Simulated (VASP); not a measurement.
Set up this calculation in VASP 6.6.1, as the native input.

```
Task                            : evGW0 quasiparticle levels
Functional                      : PBE
Potentials or basis             : VASP PAW PBE potentials, release 64 (Ba_sv_GW, Ti_sv_GW, O_GW)
Cutoff                          : 500 eV
k mesh                          : 4 × 4 × 4
Occupations                     : gaussian, width 0.01 eV
Spin                            : no spin polarisation
GW scheme                       : evGW0
GW iterations                   : 4
Cutoff of the response function : 150
Frequency points                : 50
Empty bands                     : 268
Further INCAR settings          : ALGO = EVGW0; EDIFF = 1e-08; NBANDS = 288
```

The system is BaTiO3.

```
CELL_PARAMETERS angstrom
4.00600 0.00000 0.00000
0.00000 4.00600 0.00000
0.00000 0.00000 4.00600
ATOMIC_POSITIONS crystal
Ba 0.50000 0.50000 0.50000
Ti 0.00000 0.00000 0.00000
O 0.00000 0.00000 0.50000
O 0.00000 0.50000 0.00000
O 0.50000 0.00000 0.00000
```

The input as run:

POSCAR

```
BaTiO3
1.0
    4.0060000000      0.0000000000      0.0000000000
    0.0000000000      4.0060000000      0.0000000000
    0.0000000000      0.0000000000      4.0060000000
Ba Ti O
1 1 3
Direct
    0.5000000000      0.5000000000      0.5000000000
    0.0000000000      0.0000000000      0.0000000000
    0.0000000000      0.0000000000      0.5000000000
    0.0000000000      0.5000000000      0.0000000000
    0.5000000000      0.0000000000      0.0000000000
```

INCAR.step1

```
SYSTEM = BaTiO3
PREC = Accurate
ENCUT = 500
EDIFF = 1E-8
ISMEAR = 0
SIGMA = 0.01
LREAL = .False.
LASPH = .True.
NELM = 100
ALGO = Normal
LWAVE = .True.
LCHARG = .False.
GGA = PE
KPAR = 4
```

INCAR.step2

```
SYSTEM = BaTiO3
PREC = Accurate
ENCUT = 500
EDIFF = 1E-8
ISMEAR = 0
SIGMA = 0.01
LREAL = .False.
LASPH = .True.
NELM = 1
ALGO = Exact
LWAVE = .True.
LCHARG = .False.
GGA = PE
NBANDS = 288
LOPTICS = .True.
ISTART = 1
KPAR = 4
```

INCAR.step3

```
SYSTEM = BaTiO3
PREC = Accurate
ENCUT = 500
EDIFF = 1E-8
ISMEAR = 0
SIGMA = 0.01
LREAL = .False.
LASPH = .True.
ALGO = EVGW0
LWAVE = .False.
LCHARG = .False.
GGA = PE
NELMGW = 4
NBANDS = 288
ENCUTGW = 150
NOMEGA = 50
PRECFOCK = Fast
ISTART = 1
NBANDSGW = 28
KPAR = 4
```

KPOINTS

```
Automatic mesh
0
Gamma
  4 4 4
  0 0 0
```

Potentials or basis: VASP PAW PBE potentials, release 64 (Ba_sv_GW, Ti_sv_GW, O_GW).

Run with:

```sh
$ cat potpaw_PBE.64/Ba_sv_GW/POTCAR potpaw_PBE.64/Ti_sv_GW/POTCAR potpaw_PBE.64/O_GW/POTCAR > POTCAR
$ cp INCAR.step1 INCAR
$ mpirun -np 4 vasp_std > vasp.out
$ cp INCAR.step2 INCAR
$ mpirun -np 4 vasp_std > vasp.out
$ cp INCAR.step3 INCAR
$ mpirun -np 4 vasp_std > vasp.out
```

Results of the run:

```
Band gap on the k mesh, mean-field level : 1.78 eV, indirect (least direct gap 1.90 eV)
Quasiparticle gap                        : 3.85 eV
Least direct quasiparticle gap           : 3.95 eV
```

Caveat: screening cutoff and mesh are small and nothing is extrapolated, so the quasiparticle values aren't converged; spin-orbit coupling is left out, which moves the levels of the heavy elements.

It took 20 min on 4 MPI ranks on Intel(R) Xeon(R) Platinum 8488C (Sapphire Rapids), with other jobs on the host, peak memory 0.85 GiB a rank.

Checking the settings:

The output of the VASP run above holds a warning:

```
Automatic setting of frequency mesh for GW failed. Frequency mesh
properly not suitable for determining QP energies. Consider
increasing number of kpoints.
```

The frequency grid, with NOMEGA = 50 and OMEGAMAX left to VASP, is too coarse for a Kohn–Sham gap of 1.78 eV. The warning speaks of k-points, but it appears when OMEGAMAX/NOMEGA is more than about half the Kohn–Sham gap, and a denser frequency grid ends it on the same k mesh.

The run was repeated with these lines in the INCAR, all else as before:

```
NOMEGA = 96
OMEGAMAX = 30
```

The warning no longer appears. A third run, with NOMEGA = 192, tests whether that is enough.

|  | first run | second run | third run |
| --- | --- | --- | --- |
| quasiparticle gap (eV) | 3.85 | 3.56 | 3.60 |
| least direct quasiparticle gap (eV) | 3.95 | 3.67 | 3.72 |

The coarse grid made the gap 0.29 eV wider than the second run's. Refining further moves it by only 0.04 eV, so about 3.60 eV is the value to keep from these settings. The k mesh, the bands and the response cutoff are unchanged, so this says nothing about their convergence.

All runs used VASP 6.6.1, the later ones in a build with local bug fixes that don't change this comparison. The second took 70 min on one core of an Intel Xeon 6975P-C, on a shared host.
